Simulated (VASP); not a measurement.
Wanted: the native input for a VASP 6.6.1 run.

* Task: single point
* Functional: PBEsol
* Potentials or basis: VASP PAW PBE potentials, release 64 (Mo_sv, C_h)
* Cutoff: 1300 eV
* k mesh: 4 × 4 × 4
* Occupations: gaussian, width 0.05 eV
* Spin: no spin polarisation
* Hubbard terms: Mo d U = 2.0 eV
* Dipole correction: no
* Further INCAR settings: LREAL = Auto; ALGO = Normal; EDIFF = 1e-06; NBANDS = 51

The structure of MoC15 lies in POSCAR:

```
MoC15
1.0
    0.0000000000      3.5668800000      3.5668800000
    3.5668800000      0.0000000000      3.5668800000
    3.5668800000      3.5668800000      0.0000000000
Mo C
1 15
Direct
    1.0000000000      0.0000000000      0.0000000000
    0.0011991179      0.0011991179      0.4988008821
    0.0011991179      0.4988008821      0.0011991179
    0.0011991179      0.4988008821      0.4988008821
    0.4988008821      0.0011991179      0.0011991179
    0.4988008821      0.0011991179      0.4988008821
    0.4988008821      0.4988008821      0.0011991179
    0.5000000000      0.5000000000      0.5000000000
    0.1435774638      0.1435774638      0.1435774638
    0.1435774638      0.1435774638      0.5692676086
    0.1435774638      0.5692676086      0.1435774638
    0.1272634341      0.6242455220      0.6242455220
    0.5692676086      0.1435774638      0.1435774638
    0.6242455220      0.1272634341      0.6242455220
    0.6242455220      0.6242455220      0.1272634341
    0.6242455220      0.6242455220      0.6242455220
```

These files were run (other wordings do the same):

INCAR

```
PREC     = Accurate       # precision mode
ENCUT    = 1300           # plane-wave cutoff, eV
EDIFF    = 1E-6           # SCF threshold, eV
ISMEAR   = 0              # smearing method
SIGMA    = 0.05           # smearing width, eV
LREAL    = Auto         
LASPH    = True           # aspherical terms in the spheres
NELM     = 200            # most SCF steps
ALGO     = Normal         # electronic algorithm
ISIF     = 2              # what is computed and relaxed
LWAVE    = False          # write WAVECAR
LCHARG   = True           # write CHGCAR
LMAXMIX  = 4              # l up to which the mixer works
LDAU     = True           # DFT+U
LDAUTYPE = 2            
LDAUL    = 2 -1           # shell
LDAUU    = 2 0            # U, eV
LDAUJ    = 0 0          
LDAUPRINT= 1            
GGA      = PS             # functional
LELF     = True           # ELF
LVHAR    = True         
NBANDS   = 51             # bands
GGA_COMPAT= False
```

KPOINTS

```
regular mesh
0
Gamma
  4 4 4
```

Potentials or basis: VASP PAW PBE potentials, release 64 (Mo_sv, C_h).

Command:

```bash
$ cat potpaw_PBE.64/Mo_sv/POTCAR potpaw_PBE.64/C_h/POTCAR > POTCAR
$ mpirun -np 1 vasp_std > vasp.out
```

It gave:

```
Pressure               : 66.1 GPa
Largest force          : 0.588 eV/Å
Band gap on the k mesh : zero (bands 37 and 38 overlap by 2.89 eV)
```

Caveat: the k points lie up to 0.38 Å⁻¹ apart, too coarse for converged energies and pressures of a metal; the PAW data sets were made with another functional, which shifts forces and pressure a little; U without spin polarisation on a metal has little footing; the U is typed as a test and isn't derived for this compound.

Run time: 2.6 min on 1 thread of AMD EPYC 9R45 96-Core Processor (Zen 5), on a shared host, peak memory 0.49 GiB.

A second look at the settings:

There is a fault in the input of the VASP run above. LREAL = Auto evaluates the projectors on a real-space grid. That approximation is meant to save time in large cells, and LREAL = .FALSE. avoids its error.

So the calculation was run again with this line in the INCAR, all else as before:

```
LREAL = .FALSE.
```

|  | first run | second run |
| --- | --- | --- |
| energy per atom, σ → 0 (eV) | -8.6845 | -8.6741 |
| pressure (GPa) | 66.07 | 70.18 |
| largest force on an atom (eV/Å) | 0.588 | 0.396 |

With the change the pressure rises by 4.11 GPa and the largest force falls by 0.192 eV/Å. As far as this setting goes, the second run's values are the better ones. The other settings and the input cell are as before, and weren't tested.

Both runs used VASP 6.6.1, the later one in a build with local bug fixes that don't change this comparison. The second took 153 s on one core of an Intel Xeon 6975P-C, on a shared host.
